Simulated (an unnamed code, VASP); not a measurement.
# SnH5CN2Cl3 in two plane-wave programs, part 2 of 2

Wanted: the spread between two codes on one cell, functional and k mesh. The cell is taken from a series of runs on this material, whose earlier steps may have relaxed, scaled, displaced or heated it; both programs get it as it stands.

VASP 6.6.1 and the unnamed code.

So far: The structure; VASP: G0W0 gap, PBE.

## Step 3: unnamed code: G0W0 gap, PBE

Level of this step: the unnamed code beside VASP: G0W0 on Kohn-Sham DFT, plane waves, PBE (unnamed code).

The unnamed code runs on its PAW soft_1 files.

The same cell, functional and mesh now go to the unnamed code, which takes its cutoff from its data sets.

Input file input.yaml:

```yaml
crystal:
  lattice:
    - [6.131094305, 0.0, 0.0]
    - [0.0, 3.917078865, 4.153885]
    - [0.0, -3.917078865, 4.153885]
  atoms:
    - { symbol: Sn, position: [0.5, 0.3798096617, 0.3798096617] }
    - { symbol: H, position: [0.2006746883, 0.724245825, 0.724245825] }
    - { symbol: H, position: [0.7993253117, 0.724245825, 0.724245825] }
    - { symbol: H, position: [0.3253201947, 0.9145973247, 0.9145973247] }
    - { symbol: H, position: [0.6746798053, 0.9145973247, 0.9145973247] }
    - { symbol: H, position: [0.0, 0.0525123847, 0.0525123847] }
    - { symbol: C, position: [0.0, 0.9209489289, 0.9209489289] }
    - { symbol: "N", position: [0.1880660857, 0.8466777848, 0.8466777848] }
    - { symbol: "N", position: [0.8119339143, 0.8466777848, 0.8466777848] }
    - { symbol: Cl, position: [0.5, 0.8393025645, 0.3499481386] }
    - { symbol: Cl, position: [0.5, 0.3499481386, 0.8393025645] }
    - { symbol: Cl, position: [0.0, 0.4132344525, 0.4132344525] }
kpoints:
  mp_grid: { grid: [2, 2, 2] }
hamiltonian:
  xc: pbe
  pseudopotentials: { kind: paw, paw: { folder: soft_1 } }
scf:
  occupations: { method: fixed }
gw:
  n_empty_bands: 728
  ecut_chi: 140
  qp_bands: [v4, c4]
  qp_kpoints: band_edges
  screening: { model: contour_deformation }
```

Started as:

```sh
$ dft run input.yaml --threads 2 --pin off --max-ram 92160MiB --backend cuda --events-out ev --progress --plain --runs-dir out --devices 1 --max-vram 13GiB
```

Numbers of over 12 decimals in the logs are rounded to 6 here.

Output:

```text
GPUs: using 1 of 1 available (devices: 1).
Engine: dft, x86_64-unknown-linux-gnu
Pseudopotentials: kind: paw
Pseudopotential: Sn, paw, valence charge 14, recommended cutoff 420 eV (normal), soft_1/Sn.paw
Pseudopotential: H, paw, valence charge 1, recommended cutoff 420 eV (normal), soft_1/H.paw
Pseudopotential: C, paw, valence charge 4, recommended cutoff 420 eV (normal), soft_1/C.paw
Pseudopotential: N, paw, valence charge 5, recommended cutoff 420 eV (normal), soft_1/N.paw
Pseudopotential: Cl, paw, valence charge 7, recommended cutoff 420 eV (normal), soft_1/Cl.paw
Functional definition: PBE
  parameter kappa = 0.804
  parameter beta = 0.066725
  exchange = pbe_x(kappa = kappa, mu = beta*pi^2/3)
  correlation = pbe_c(beta = beta)
device memory: the entry about to start is reckoned to put 1.7 GiB on a device that reports 24.0 GiB free (of which the cap on the GPU budget leaves the run 13.0 GiB)
GPU FFT provider: cuFFT
GPU libraries: cuBLAS 13.8.2, cuFFT 12.4.0, cuSOLVER 12.3.4
Crystal: 12 atoms, lattice volume = 199.519 Å³
Basis set: ecut = 420 eV, 3881 PW (Γ)
Bands: 39, of which v1, the nominal top of the filled ones, is band 27 counted from 1 (26 counted from 0)
Symmetry: 4 space group operations
Space group: Amm2 (ITA 38), of the structure as read, at distance tolerance 5.8e-5 Å
k-points: 6 of 8
Non-local potential: Sn, projectors of the file, l = 0: 2, l = 1: 2, l = 2: 2, l = 3: 1
Non-local potential: H, projectors of the file, l = 0: 2, l = 1: 1
Non-local potential: C, projectors of the file, l = 0: 2, l = 1: 2, l = 2: 1
Non-local potential: N, projectors of the file, l = 0: 2, l = 1: 2, l = 2: 1
Non-local potential: Cl, projectors of the file, l = 0: 2, l = 1: 2, l = 2: 1
PAW form: soft (Blöchl's): semilocal exchange-correlation on the pseudo side does not see the compensation charge
PAW one-centre angular grid: Sn, 590 points (default); XC on 64 Gauss nodes
PAW one-centre angular grid: H, 110 points (default); XC on 64 Gauss nodes
PAW one-centre angular grid: C, 110 points (default); XC on 64 Gauss nodes
PAW one-centre angular grid: N, 110 points (default); XC on 64 Gauss nodes
PAW one-centre angular grid: Cl, 110 points (default); XC on 64 Gauss nodes
Initial density: superposition of atomic densities (chi_scale 0.1, normalization cell), built separately for each of the 2 bonded fragments (scf.initial_density.interfragment_charge_transfer: auto; true builds it for the cell as a whole; a typed value also counts as a typed key of the start: scf.initial_density.chi_scale says what that changes, if anything)
Initial wavefunctions: pseudopotential atomic-orbital guess
GPU buffer pool allocated for 72000 grid points (all kernels)
GPU transforms: local potential and band sums: pruned to the plane-wave sphere, on 45×40×40
Functional: x = pbe(κ = 0.804, μ = 0.219515), c = pbe(β = 0.066725)
SCF iter   1: F=—  HF=-10369.883683 eV  |F-HF|=—  |Δ(HF+E_count)|=         —  Δρ=7.19e-2  dr2=8.94e0  ethr=3.10e-3  ⟨swp⟩=5.0  Hψ=895  notcnv=0  defer=56
preconditioner: auto → Resta (q_TF=auto, 2.194 Å⁻¹)  ε∞=2.8  [insulator: Δε(μ)=1.436 eV  Ē_g=12.334 eV  n_scr=28 (ndim 8)  ℏωp=16.6 eV  f_vac=0.058  ε∞_Penn≈2.8]
SCF iter   2: F=—  HF=-10367.397081 eV  |F-HF|=—  |Δ(HF+E_count)|=    2.49e0  Δρ=3.20e-2  dr2=1.41e0  ethr=3.10e-3  ⟨swp⟩=3.0  Hψ=527  notcnv=0  defer=58
SCF iter   3: F=—  HF=-10367.100591 eV  |F-HF|=—  |Δ(HF+E_count)|=   2.96e-1  Δρ=1.16e-2  dr2=2.30e-1  ethr=2.60e-3  ⟨swp⟩=2.0  Hψ=378  notcnv=0  defer=58
SCF iter   4: F=—  HF=-10367.075794 eV  |F-HF|=—  |Δ(HF+E_count)|=   2.48e-2  Δρ=2.69e-3  dr2=1.59e-2  ethr=4.25e-4  ⟨swp⟩=2.0  Hψ=337  notcnv=0  defer=60
SCF iter   5: F=—  HF=-10367.081200 eV  |F-HF|=—  |Δ(HF+E_count)|=   5.41e-3  Δρ=8.38e-4  dr2=1.75e-3  ethr=2.94e-5  ⟨swp⟩=2.2  Hψ=308  notcnv=0  defer=60
SCF iter   6: F=—  HF=-10367.082845 eV  |F-HF|=—  |Δ(HF+E_count)|=   1.64e-3  Δρ=1.73e-4  dr2=7.79e-5  ethr=3.25e-6  ⟨swp⟩=2.2  Hψ=365  notcnv=0  defer=60
SCF iter   7: F=—  HF=-10367.082867 eV  |F-HF|=—  |Δ(HF+E_count)|=   2.23e-5  Δρ=4.99e-5  dr2=5.54e-6  ethr=1.44e-7  ⟨swp⟩=2.0  Hψ=357  notcnv=0  defer=58
SCF iter   8: F=—  HF=-10367.082875 eV  |F-HF|=—  |Δ(HF+E_count)|=   7.56e-6  Δρ=1.01e-5  dr2=2.99e-7  ethr=1.03e-8  ⟨swp⟩=2.0  Hψ=292  notcnv=0  defer=58
SCF iter   9: F=-10367.082875 eV  HF=-10367.082875 eV  |F-HF|=2.22e-8  |Δ(HF+E_count)|=   4.72e-7  Δρ=2.25e-6  dr2=1.07e-8  ethr=1.85e-10  ⟨swp⟩=15.3  Hψ=1455  notcnv=0
SCF 1 converged in 9 iterations: F = -10367.082875 eV  dr2 = 1.07e-8
  greatest PAW one-centre occupation: 0.993 electrons in one spin orbital (limit 2), on the Sn atom at site 0 (counted from 0), in its partial waves of l = 2
device memory: the entry about to start is reckoned to put 2.2 GiB on a device that reports 24.0 GiB free (of which the cap on the GPU budget leaves the run 13.0 GiB)
NSCF: frozen V_eff on 6 k-points
the band table was solved once the SCF had ended and its energy, with any forces and stress, was formed, with the checks that follow a solve (1020 applications of the Hamiltonian). They found nothing against the state; the energy, forces and stress were not computed again (output.eigenvalues in the input reference)
device memory: the entry about to start is reckoned to put 4.4 GiB on a device that reports 24.1 GiB free (of which the cap on the GPU budget leaves the run 13.0 GiB)
NSCF: frozen V_eff on 6 k-points
G₀W₀ screening: q 1/6
[... further progress lines ...]
device memory: the entry about to start is reckoned to put 0.7 GiB on a device that reports 33.4 GiB free (of which the cap on the GPU budget leaves the run 13.0 GiB)
NSCF: frozen V_eff on 1 k-points
device memory: the entry about to start is reckoned to put 0.7 GiB on a device that reports 33.4 GiB free (of which the cap on the GPU budget leaves the run 13.0 GiB)
NSCF: frozen V_eff on 1 k-points
SCF converged after 9 iterations
Free energy (F): -10367.082875 eV
Harris-Foulkes:  -10367.082875 eV  (|F-HF|=2.22e-8)
Internal energy: -10367.082875 eV  (E = F + TS)
E sigma→0 (E₀):  -10367.082875 eV
Fermi energy:    2.283357 eV
--- Per-component energies (eV) ---
  E_band       = -424.158493
  E_kinetic    = 1038.012166
  E_local      = -3442.381439  (includes V_loc(G=0)·N_el)
  E_nonlocal   = 335.984475
  E_hartree    = 1358.343910
  E_xc         = -654.600590
  E_vxc        = -689.483253  (∫ρ·V_xc dr)
  E_paw        = -6705.739568  (= ΣΔE_a)
  E_vpaw       = -382.974914  (= ΣTr[D̂ρ^β])
  E_aug_tail   = -0.002732  (compensation charges beyond the density's cutoff)
  E_ewald      = -2296.699098
  E_smearing   = -0.000000  (= −TS)
  E_closure    = -0.000000  (closes the sum)
  Σ components = -10367.082875   (vs F -10367.082875, Δ=0.00e0)
--- Band table (eV; the first three rows and the last of 6) ---
  k-point 0: bands = [... 23 lower, -0.1890, 0.1994, 0.4499, 0.6566, 5.2388, 6.1805, 6.5873, 7.3428, ... 8 higher]
  k-point 1: bands = [... 23 lower, 0.2569, 0.3001, 0.5789, 0.8961, 4.9201, 5.2844, 6.1933, 7.0902, ... 8 higher]
  k-point 2: bands = [... 23 lower, 0.2545, 0.3191, 0.5540, 1.8193, 4.3671, 4.4925, 5.4072, 5.8047, ... 8 higher]
  k-point 5: bands = [... 23 lower, 0.0182, 0.4668, 0.7526, 2.2834, 3.8152, 4.3371, 4.4326, 5.4380, ... 8 higher]
--- G₀W₀: contour deformation, 7 samples at zero and on the imaginary axis and 1 off it, 8 q-points, 728 empty bands' worth ---
  eigenvalues of the whole cell's RPA ε∞ on this k-mesh (on a slab, of 1 + 4πα/V) = 5.8575, 6.4511, 6.5325; static W/v taken at q = 0 is 0.159523
  gw.qp_kpoints: band_edges: 6 of 6 stored k-points solved, in 1 pass; an edge of the gap read off the rows below is read off those points alone
  `?` marks the rows in doubt; gw_qp.tsv's column doubts and the gw_qp event give each row's grounds
    ik  band        ε_KS         Σx   Σc(E_QP)       V_xc       Z   E_QP_lin       E_QP  E_QP is
     0    24     -0.1890   -20.4241     3.4447   -15.8275  0.7053    -1.4121    -1.3409  root
     0    25      0.1994   -20.4231     3.1946   -16.1997  0.7027    -0.8819    -0.8293  root
     0    26      0.4499   -20.0159     3.3106   -15.5955  0.7003    -0.7274    -0.6599  root
     0    27      0.6566   -20.3769     3.4633   -15.7628  0.6994    -0.5685    -0.4942  root
     0    28      5.2388    -8.7705    -4.3005   -14.2980  0.7521     6.5370     6.4658  root
     0    29      6.1805    -5.5343    -4.0332   -10.1002  0.7769     6.7223     6.7131  root
     0    30      6.5873    -9.1395    -4.3521   -13.9254  0.7103     7.0300     7.0210  root
     0    31      7.3428    -7.5741    -4.2470   -12.2606  0.7373     7.7908     7.7822  root
     1    24      0.2569   -20.9180     3.1777   -16.6787  0.7130    -0.8577    -0.8046  root
     1    25      0.3001   -19.8949     3.2285   -15.5622  0.7011    -0.8707    -0.8042  root
     1    26      0.5789   -20.1450     3.4538   -15.5360  0.6992    -0.6522    -0.5763  root
     1    27      0.8961   -19.7340     2.1963   -16.5873  0.7229    -0.0950    -0.0542  root
     1    28      4.9201    -8.2877    -3.9712   -12.7206  0.7524     5.3891     5.3818  root
     1    29      5.2844    -8.9605    -4.3847   -14.5975  0.7497     6.6138     6.5368  root
     1    30      6.1933    -8.8210    -4.1482   -13.3807  0.7223     6.6114     6.6048  root
     1    31      7.0902    -7.0145    -4.3053   -12.0046  0.7551     7.7928     7.7750  root
     2    24      0.2545   -19.5936     3.3490   -15.1235  0.6983    -0.9379    -0.8667  root
     2    25      0.3191   -21.4249     3.1220   -17.2339  0.7222    -0.8011    -0.7500  root
     2    26      0.5540   -20.0271     3.4340   -15.4419  0.6994    -0.6727    -0.5972  root
     2    27      1.8193   -19.6219     1.6013   -17.1552  0.7342     0.9241     0.9539  root
     2    28      4.3671    -7.6965    -3.8560   -11.9346  0.7597     4.7539     4.7493  root
     2    29      4.4925    -7.5013    -3.9061   -11.8699  0.7588     4.9620     4.9550  root
     2    30      5.4072    -9.1331    -4.4571   -14.8460  0.7466     6.7415     6.6631  root
     2    31      5.8047    -8.6807    -3.9539   -13.0246  0.7330     6.1994     6.1946  root
[...]
4    31      6.9404    -8.4911    -4.2261   -13.2145  0.7358     7.4474     7.4376  root
     5    24      0.0182   -20.8466     3.3003   -16.4284  0.7114    -1.1620    -1.0997  root
     5    25      0.4668   -20.1536     3.3051   -15.7332  0.7027    -0.7151    -0.6484  root
     5    26      0.7526   -20.6185     3.4057   -16.0709  0.7026    -0.4596    -0.3893  root
     5    27      2.2834   -19.1858     1.3715   -16.9680  0.7385     1.4115     1.4370  root
     5    28      3.8152    -6.9619    -3.6833   -10.9589  0.7632     4.1318     4.1289  root
     5    29      4.3371    -7.8482    -3.8786   -12.1210  0.7602     4.7361     4.7312  root
     5    30      4.4326    -7.3233    -3.8606   -11.5600  0.7600     4.8131     4.8086  root
     5    31      5.4380    -9.3400    -4.5363   -15.2390  0.7463     6.9074     6.8008  root ?
```

Wall time 16 s (1 × NVIDIA H100 80GB HBM3 (shared by up to 6 runs) with 2 threads of AMD EPYC 7R13 (Zen 3), shared host); peak memory 1.9 GiB.

## Step 4: Side by side

Known differences besides the potentials themselves: fixed occupations in the unnamed code, narrow Gaussian smearing in VASP; the cutoff is 420 eV in the unnamed code and 450 eV in VASP; VASP leaves aspherical gradient terms in its spheres out (LASPH is not set), the unnamed code keeps them; the unnamed code integrates over frequency by contour deformation, VASP on a grid of NOMEGA points; the unnamed code's G0W0 levels solve the quasiparticle equation, VASP's are linearised. Total energies have different zeros and are not compared.

The two programs side by side:

| quantity | unnamed code | VASP | difference |
| --- | --- | --- | --- |
| G0W0 gap on the mesh (eV) | 2.69 | 2.74 | -0.04 |
| Kohn-Sham gap under it (eV) | 1.53 | 1.53 | 0.00 |

## Step 5: Results

```
difference in G0W0 gap on the mesh (G0W0 gap, PBE) : -0.045 eV
```

What this shows: The difference in G0W0 gap on the mesh is -0.045 eV (G0W0 gap, PBE). How closely two codes agree says nothing of how well the functional describes the real material.

[Lines on the potential files, build, host, timing and source positions are cut from VASP's logs without a mark.]

[Logs are printed without paths, hosts, clocks, repeated set-up lines and the standing remarks that a program may print on its own settings, such as how far it seeks lower states.]

[Hosts, paths, dates, database ids (printed as entryN), source tags and the programs' standing remarks are cut or masked in the printed files.]
